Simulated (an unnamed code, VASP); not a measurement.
**Cross-check of PbS between VASP and the unnamed code**

Wanted: the spread between two codes on one cell, functional and k mesh. Valence electrons are named where the data sets of a main pair hold unlike numbers.

Calculated with the unnamed code; plane waves, with VASP 6.6.1 beside it; LDA.

**1. The starting structure**

Symmetry: Cmcm, No. 63, orthorhombic system. Conventional cell: a = 4.160 Å, b = 11.983 Å, c = 4.279 Å, α = 90.00°, β = 90.00°, γ = 90.00°. Nearest to Pb lie 5 S at 2.67 to 2.99 Å. S has 5 Pb at 2.67 to 2.99 Å nearest. Farther neighbours and most contacts between anions are not listed.

**2. The unnamed code: single point, LDA**

The unnamed code runs on its default PAW (the set named soft_2) files.

A single point takes one fixed geometry, so differences don't come from the geometry; what else differs is listed under the comparison.

Contents of input.yaml:

```yaml
crystal:
  lattice:
    - [2.079952695, -5.991296865, 0.0]
    - [2.079952695, 5.991296865, 0.0]
    - [0.0, 0.0, 4.27932094]
  atoms:
    - { symbol: Pb, position: [0.1315939887, 0.8684060113, 0.25] }
    - { symbol: Pb, position: [0.8684060113, 0.1315939887, 0.75] }
    - { symbol: S, position: [0.3546859704, 0.6453140296, 0.25] }
    - { symbol: S, position: [0.6453140296, 0.3546859704, 0.75] }
hamiltonian:
  xc: lda
  pseudopotentials: { kind: paw }
kpoints:
  mp_grid: { grid: [4, 4, 4] }
scf:
  occupations: { method: gaussian, width: 0.01 }
  n_extra_bands: 5
output:
  forces: true
  stress: true
  eigenvalues: true
```

On the command line:

```
dft run input.yaml --threads 2 --pin off --max-ram 4608MiB --backend cpu --events-out ev --progress --plain --runs-dir out
```

Numbers of over 12 decimals in the logs are rounded to 6 here.

The log of the run:

```text
scf.n_extra_bands = 5 over 20 filled bands (N_el = 40.0): the run solves 25 bands
Engine: dft, aarch64-unknown-linux-gnu
Pseudopotentials: kind: paw
Pseudopotential: Pb, paw, valence charge 14, recommended cutoff 420 eV (normal), Pb.paw
Pseudopotential: S, paw, valence charge 6, recommended cutoff 420 eV (normal), S.paw
Functional definition: SPW92
  exchange = slater_x
  correlation = pw_c
Crystal: 4 atoms, lattice volume = 106.654 Å³
Basis set: ecut = 420 eV, 2077 PW (Γ)
Bands: 25, of which v1, the nominal top of the filled ones, is band 20 counted from 1 (19 counted from 0)
Symmetry: 8 space group operations
Space group: Cmcm (ITA 63), of the structure as read, at distance tolerance 4.7e-5 Å
k-points: 21 of 64
Non-local potential: Pb, projectors of the file, l = 0: 2, l = 1: 2, l = 2: 2, l = 3: 2
Non-local potential: S, projectors of the file, l = 0: 2, l = 1: 2, l = 2: 2
PAW form: soft (Blöchl's): semilocal exchange-correlation on the pseudo side does not see the compensation charge
PAW frozen core: Pb, regenerated for the run's functional, and the local potential with it (the file was generated under x = pbe(κ = 0.804, μ = 0.219515), c = pbe(β = 0.066725))
PAW frozen core: S, regenerated for the run's functional, and the local potential with it (the file was generated under x = pbe(κ = 0.804, μ = 0.219515), c = pbe(β = 0.066725))
PAW one-centre angular grid: Pb, 590 points (default); XC on 64 Gauss nodes
PAW one-centre angular grid: S, 110 points (default); XC on 64 Gauss nodes
Initial density: superposition of atomic densities (neutral atoms: chi_scale 0, normalization atom), corrected by the library's trained network
Initial wavefunctions: pseudopotential atomic-orbital guess
Functional: x = slater, c = lda
SCF iter   1: F=—  HF=-24945.717423 eV  |F-HF|=—  |Δ(HF+E_count)|=         —  Δρ=6.23e-3  dr2=6.27e-2  ethr=1.77e-3  ⟨swp⟩=7.7  Hψ=2678  notcnv=0
preconditioner: auto → Resta (q_TF=auto, 2.317 Å⁻¹)  ε∞=3.6  [insulator: Δε(μ)=1.109 eV  Ē_g=14.145 eV  σ=0.010 eV  W_gap=1.00  n_scr=26 (ndim 8)  ℏωp=22.7 eV  f_vac=0.000  D(μ)=0.00/eV (n_scr^D=0)  ε∞_Penn≈3.6]
SCF iter   2: F=—  HF=-24945.697989 eV  |F-HF|=—  |Δ(HF+E_count)|=   1.94e-2  Δρ=2.74e-3  dr2=6.73e-3  ethr=1.57e-4  ⟨swp⟩=2.2  Hψ=819  notcnv=0  defer=21
SCF iter   3: F=—  HF=-24945.695798 eV  |F-HF|=—  |Δ(HF+E_count)|=   2.19e-3  Δρ=7.62e-4  dr2=6.12e-4  ethr=1.68e-5  ⟨swp⟩=3.0  Hψ=1006  notcnv=0  defer=21
SCF iter   4: F=—  HF=-24945.695646 eV  |F-HF|=—  |Δ(HF+E_count)|=   1.52e-4  Δρ=2.03e-4  dr2=3.93e-5  ethr=1.53e-6  ⟨swp⟩=2.0  Hψ=575  notcnv=0  defer=21
SCF iter   5: F=—  HF=-24945.695640 eV  |F-HF|=—  |Δ(HF+E_count)|=   5.86e-6  Δρ=2.80e-5  dr2=9.01e-7  ethr=9.83e-8  ⟨swp⟩=2.0  Hψ=661  notcnv=0  defer=21
SCF iter   6: F=—  HF=-24945.695640 eV  |F-HF|=—  |Δ(HF+E_count)|=   1.99e-7  Δρ=8.03e-6  dr2=1.15e-7  ethr=2.50e-10  ⟨swp⟩=9.9  Hψ=2724  notcnv=0
SCF iter   7: F=-24945.695640 eV  HF=-24945.695640 eV  |F-HF|=8.40e-10  |Δ(HF+E_count)|=   6.64e-9  Δρ=1.82e-6  dr2=4.21e-9  ethr=2.50e-10  ⟨swp⟩=4.4  Hψ=1866  notcnv=0
SCF 1 converged in 7 iterations: F = -24945.695640 eV  dr2 = 4.21e-9
  greatest PAW one-centre occupation: 0.982 electrons in one spin orbital (limit 2), on the Pb atom at site 1 (counted from 0), in its partial waves of l = 2
SCF converged after 7 iterations
Free energy (F): -24945.695640 eV
Harris-Foulkes:  -24945.695640 eV  (|F-HF|=8.40e-10)
Internal energy: -24945.695640 eV  (E = F + TS)
E sigma→0 (E₀):  -24945.695640 eV
Fermi energy:    7.654511 eV
--- Per-component energies (eV) ---
  E_band       = -135.145943
  E_kinetic    = 787.949188
  E_local      = -2540.058697  (includes V_loc(G=0)·N_el)
  E_nonlocal   = 767.437120
  E_hartree    = 985.223922
  E_xc         = -630.347294
  E_vxc        = -441.747921  (∫ρ·V_xc dr)
  E_paw        = -21339.831463  (= ΣΔE_a)
  E_vpaw       = -679.176049  (= ΣTr[D̂ρ^β])
  E_aug_tail   = 0.000092  (compensation charges beyond the density's cutoff)
  E_ewald      = -2976.219476
  E_core_change = 0.150968  (= ΣΔE_core)
  E_smearing   = -0.000000  (= −TS)
  E_closure    = -0.000000  (closes the sum)
  Σ components = -24945.695640   (vs F -24945.695640, Δ=0.00e0)
--- Forces (eV/Å), atoms counted from 1 ---
  atom   1  Pb     0.00000000    -0.04235594     0.00000000
  atom   2  Pb     0.00000000     0.04235594     0.00000000
  atom   3  S      0.00000000     0.04977215     0.00000000
  atom   4  S      0.00000000    -0.04977215     0.00000000
  max |Σ_I F_I| component: 1.39e-17 eV/Å
--- Stress (GPa, compression-positive) ---
       -3.513796       0.000000       0.000000
        0.000000      -2.801052       0.000000
        0.000000       0.000000      -3.816853
  P = ⅓ Tr σ = -3.3772 GPa (-33.772 kbar)
--- Band table (eV; the first three rows and the last of 21) ---
  k-point 0: bands = [... 16 lower, 4.7819, 5.5397, 5.7147, 6.7002, 11.7892, 11.7904, 11.9449, 12.6857, ... 1 higher]
  k-point 1: bands = [... 16 lower, 5.2284, 5.8928, 6.3715, 6.4213, 10.4507, 10.4962, 10.6368, 11.5259, ... 1 higher]
  k-point 2: bands = [... 16 lower, 6.0840, 6.0840, 7.0535, 7.0535, 8.8851, 8.8851, 9.8485, 9.8485, ... 1 higher]
  k-point 20: bands = [... 16 lower, 5.9801, 5.9801, 6.6763, 6.6763, 8.7806, 8.7806, 10.2669, 10.2669, ... 1 higher]
```

Elapsed: 2.5 s, on 2 threads of Arm Neoverse V2, shared host; peak memory 0.36 GiB; 4.4 s of CPU time.

The run ends at a pressure of -3.38 GPa, with forces up to 0.050 eV/Å.

**3. VASP: single point, LDA**

The same cell, functional (in two slightly different forms), mesh and smearing now go to VASP, with its own data sets.

Lines of VASP's logs that name or quote its potential files are left out.

Contents of INCAR:

```
SYSTEM = PbS
PREC = Accurate
ENCUT = 340
EDIFF = 1E-08
NELM = 100
ISMEAR = 0
SIGMA = 0.01
LREAL = .FALSE.
ALGO = Normal
GGA = CA
NBANDS = 34
LORBIT = 11
LWAVE = .TRUE.
LCHARG = .FALSE.
KPAR = 8
```

Contents of POSCAR:

```
PbS
1.0
    2.0799526950     -5.9912968650      0.0000000000
    2.0799526950      5.9912968650      0.0000000000
    0.0000000000      0.0000000000      4.2793209400
Pb S
2 2
Direct
    0.1315939887      0.8684060113      0.2500000000
    0.8684060113      0.1315939887      0.7500000000
    0.3546859704      0.6453140296      0.2500000000
    0.6453140296      0.3546859704      0.7500000000
```

Contents of KPOINTS:

```
Automatic mesh
0
Gamma
4 4 4
0 0 0
```

The projector-augmented-wave data sets are Pb_sv_GW and S_GW (LDA family, release 64).

On the command line:

```
mpirun -np 8 vasp_std
```

The log of the run:

```text
[banner, memory and clock lines left out]
running    8 mpi-ranks, on    1 nodes
 distrk:  each k-point on    1 cores,    8 groups
 distr:  one band on    1 cores,    1 groups

 POSCAR found type information on POSCAR PbS
 POSCAR found :  2 types and       4 ions
|                                                                             |
|           W    W    AA    RRRRR   N    N  II  N    N   GGGG   !!!           |
|           W    W   A  A   R    R  NN   N  II  NN   N  G    G  !!!           |
|           W    W  A    A  R    R  N N  N  II  N N  N  G       !!!           |
|           W WW W  AAAAAA  RRRRR   N  N N  II  N  N N  G  GGG   !            |
|           WW  WW  A    A  R   R   N   NN  II  N   NN  G    G                |
|           W    W  A    A  R    R  N    N  II  N    N   GGGG   !!!           |
|                                                                             |
|     For optimal performance we recommend to set                             |
|       NCORE = 2 up to number-of-cores-per-socket                            |
|     NCORE specifies how many cores store one orbital (NPAR=cpu/NCORE).      |
|     This setting can greatly improve the performance of VASP for DFT.       |
|     The default, NCORE=1 might be grossly inefficient on modern             |
|     multi-core architectures or massively parallel machines. Do your [...]  |
|     Unfortunately you need to use the default for GW and RPA                |
|     calculations (for HF NCORE is supported but not extensively tested      |
|     yet).                                                                   |
|                                                                             |

 LDA part: xc-table for (Slater(with rela. corr.)+CA(PZ))
 , standard interpolation
 POSCAR, INCAR and KPOINTS ok, starting setup
 FFT: planning ... GRIDC
 FFT: planning ... GRID_SOFT
 FFT: planning ... GRID
 WAVECAR not read
 entering main loop
       N       E                     dE             d eps       ncg     rms          rms(c)
DAV:   1     0.744251387812E+03    0.74425E+03   -0.33568E+04  1830   0.131E+03
DAV:   2     0.583521987844E+02   -0.68590E+03   -0.66116E+03  1464   0.646E+02
DAV:   3    -0.183193112766E+02   -0.76672E+02   -0.74486E+02  2432   0.201E+02
DAV:   4    -0.206622019635E+02   -0.23429E+01   -0.23355E+01  2008   0.328E+01
DAV:   5    -0.207909098709E+02   -0.12871E+00   -0.12866E+00  2524   0.595E+00    0.610E+00
DAV:   6    -0.198525522088E+02    0.93836E+00   -0.26903E+00  2196   0.834E+00    0.338E+00
DAV:   7    -0.198383764358E+02    0.14176E-01   -0.33130E-01  1812   0.318E+00    0.217E+00
DAV:   8    -0.198317464215E+02    0.66300E-02   -0.59439E-02  1978   0.254E+00    0.374E-01
DAV:   9    -0.198289962752E+02    0.27501E-02   -0.13382E-02  2178   0.106E+00    0.796E-02
DAV:  10    -0.198290577214E+02   -0.61446E-04   -0.90437E-04  2144   0.247E-01    0.418E-02
DAV:  11    -0.198290564308E+02    0.12906E-05   -0.10022E-04  2218   0.821E-02    0.906E-03
DAV:  12    -0.198290565240E+02   -0.93218E-07   -0.76131E-06  2088   0.194E-02    0.329E-03
DAV:  13    -0.198290564360E+02    0.88048E-07   -0.14756E-06  2126   0.764E-03    0.102E-03
DAV:  14    -0.198290564458E+02   -0.98080E-08   -0.18260E-07  1692   0.300E-03    0.423E-04
DAV:  15    -0.198290564429E+02    0.28303E-08   -0.17245E-08  1018   0.145E-03
   1 F= -.19829056E+02 E0= -.19829056E+02  d E =-.185443E-11
 writing wavefunctions
```

Parts of OUTCAR (step 3):

```text
ion  position               nearest neighbor table
   1  0.132  0.868  0.250-   3 2.67
   2  0.868  0.132  0.750-   4 2.67
   3  0.355  0.645  0.250-   1 2.67
   4  0.645  0.355  0.750-   2 2.67

  LATTYP: Found a base centered orthorhombic cell.
 ALAT       =     4.1599053900
 B/A-ratio  =     2.8804966956
 C/A-ratio  =     1.0287063139

 Subroutine GETGRP returns: Found  8 space group operations
 (whereof  4 operations were pure point group operations)

The static configuration has the point symmetry C_2h.
 The point group associated with its full space group is D_2h.

 Found     21 irreducible k-points:

   k-points           NKPTS =     21   k-points in BZ     NKDIM =     21   number of bands    NBANDS=     34

   dimension x,y,z NGX =    40 NGY =   40 NGZ =   28
   dimension x,y,z NGXF=    80 NGYF=   80 NGZF=   56

   ENCUT  =  340.0 eV  24.99 Ry    5.00 a.u.   9.54  9.54  6.43*2*pi/ulx,y,z

   NELECT =      56.0000    total number of electrons

 k-points in reciprocal lattice and weights: Automatic mesh
   0.00000000  0.00000000  0.00000000       0.016
   0.25000000 -0.00000000  0.00000000       0.062
   0.50000000 -0.00000000  0.00000000       0.031
   0.25000000  0.25000000  0.00000000       0.031
   0.50000000  0.25000000  0.00000000       0.062
  -0.25000000  0.25000000  0.00000000       0.031
   0.50000000  0.50000000  0.00000000       0.016
   0.00000000  0.00000000  0.25000000       0.031
   0.25000000 -0.00000000  0.25000000       0.125
[...]
-0.25000000  0.25000000  0.50000000       0.031
   0.50000000  0.50000000  0.50000000       0.016

 average (electrostatic) potential at core
       1 -94.7858       2 -94.7858       3 -89.9004       4 -89.9004

 E-fermi :   3.9039

 k-point     1 :       0.0000    0.0000    0.0000
  band No.  band energies     occupation
    ...
     24       1.0097      2.00000
     25       1.5702      2.00000
     26       2.3290      2.00000
     27       2.5037      2.00000
     28       3.4967      2.00000
     29       8.5758      0.00000
     30       8.5853      0.00000
     31       8.7444      0.00000
     32       9.4851      0.00000
     33       9.6453      0.00000
    ...

 k-point     2 :       0.2500   -0.0000    0.0000
  band No.  band energies     occupation
    ...
     24       1.5594      2.00000
     25       2.0658      2.00000
     26       2.7904      2.00000
     27       3.1239      2.00000
     28       3.4900      2.00000
     29       6.2524      0.00000
     30       7.5310      0.00000
     31       7.6335      0.00000
     32       8.2204      0.00000
     33       8.2551      0.00000
    ...

 k-point     3 :       0.5000   -0.0000    0.0000
  band No.  band energies     occupation
    ...
     24       1.9376      2.00000
     25       2.6355      2.00000
     26       2.8085      2.00000
     27       3.5960      2.00000
     28       3.6029      2.00000
     29       5.6298      0.00000
     30       5.7356      0.00000
     31       6.1123      0.00000
     32       6.8934      0.00000
     33       7.0105      0.00000
    ...

  Total       -2.8406469     -2.3369167     -3.0348456      0.0000000      0.0000000      0.0000000
  in kB      -42.6725579    -35.1054592    -45.5898357      0.0000000      0.0000000      0.0000000
  external PRESSURE =     -41.1226176 kB  Pullay stress =       0.0000000 kB

  energy-cutoff  :      340.00
  volume of cell :      106.65
      direct lattice vectors                 reciprocal lattice vectors
     2.079952695 -5.991296865  0.000000000     0.240390083 -0.083454386  0.000000000
     2.079952695  5.991296865  0.000000000     0.240390083  0.083454386  0.000000000
     0.000000000  0.000000000  4.279320940     0.000000000  0.000000000  0.233681936

 POSITION                                       TOTAL-FORCE (eV/Angst)
 -----------------------------------------------------------------------------------
      2.07995      4.41446      1.06983         0.000000     -0.018987      0.000000
      2.07995     -4.41446      3.20949         0.000000      0.018987     -0.000000
      2.07995      1.74124      1.06983         0.000000      0.038294      0.000000
      2.07995     -1.74124      3.20949         0.000000     -0.038294      0.000000
 -----------------------------------------------------------------------------------
    total drift:                                0.000000     -0.000000     -0.000000

  FREE ENERGIE OF THE ION-ELECTRON SYSTEM (eV)
  ---------------------------------------------------
  free  energy   TOTEN  =       -19.8290564429 eV

  energy  without entropy=      -19.8290564429  energy(sigma->0) =      -19.82905644

 total charge
# of ion       s       p       d       f       tot
--------------------------------------------------
    1        3.166   6.349   9.620   0.010  19.145
    2        3.166   6.349   9.620   0.010  19.145
    3        1.344   2.285   0.017   0.000   3.647
    4        1.344   2.285   0.017   0.000   3.647
--------------------------------------------------
tot          9.020  17.268  19.275   0.019  45.583

[... 3 further parts left out ...]
```

The gap is read on the k-mesh alone, so it is an upper bound where the band edges lie off the mesh.

**4. Comparison**

Known differences besides the potentials themselves: the two LDA forms differ slightly; the data sets hold 40 valence electrons in the unnamed code (on its default PAW (the set named soft_2) files) and 56 in VASP; the cutoff is 420 eV in the unnamed code and 340 eV in VASP; VASP's log shows a relativistic correction to its local exchange, the unnamed code's none. Total energies have different zeros and are not compared.

The two programs side by side:

```
              quantity  unnamed  VASP  difference
gap on the k mesh (eV)   1.202  1.195      +0.007
```

The largest component of a force difference here is 23 meV/Å. Not compared: the pressure (VASP's GW data sets at this cutoff don't carry it). A gap on the mesh is an upper bound, since the band edges may lie between its points; neither run holds spin-orbit coupling, which can move the band edges of a compound of Pb.

**5. Summary of results**

```json
{
  "difference in gap on the k mesh (single point, LDA)": "0.0073 eV",
  "r.m.s. force difference (single point, LDA)": "11 meV/Å"
}
```

**Reading.** The r.m.s. force difference is 11 meV/Å (single point, LDA), within the 12 meV/Å picked in this series as the mark of a large difference. The data sets hold unlike numbers of valence electrons (40 in the unnamed code and 56 in VASP), so part of the differences may come from the potentials. 1 further pair of this series is not shown here. Such differences can come from data sets, numerical settings and the points named under the comparisons, not from the functional's error against experiment.

[Lines on the potential files, build, host, timing and source positions are cut from VASP's logs without a mark.]

[Logs are printed without paths, hosts, clocks, repeated set-up lines and the standing remarks that a program may print on its own settings, such as how far it seeks lower states.]

[Hosts, paths, dates, database ids (printed as entryN), source tags and the programs' standing remarks are cut or masked in the printed files.]

[VASP runs that did not converge can be left out without a line of their own.]
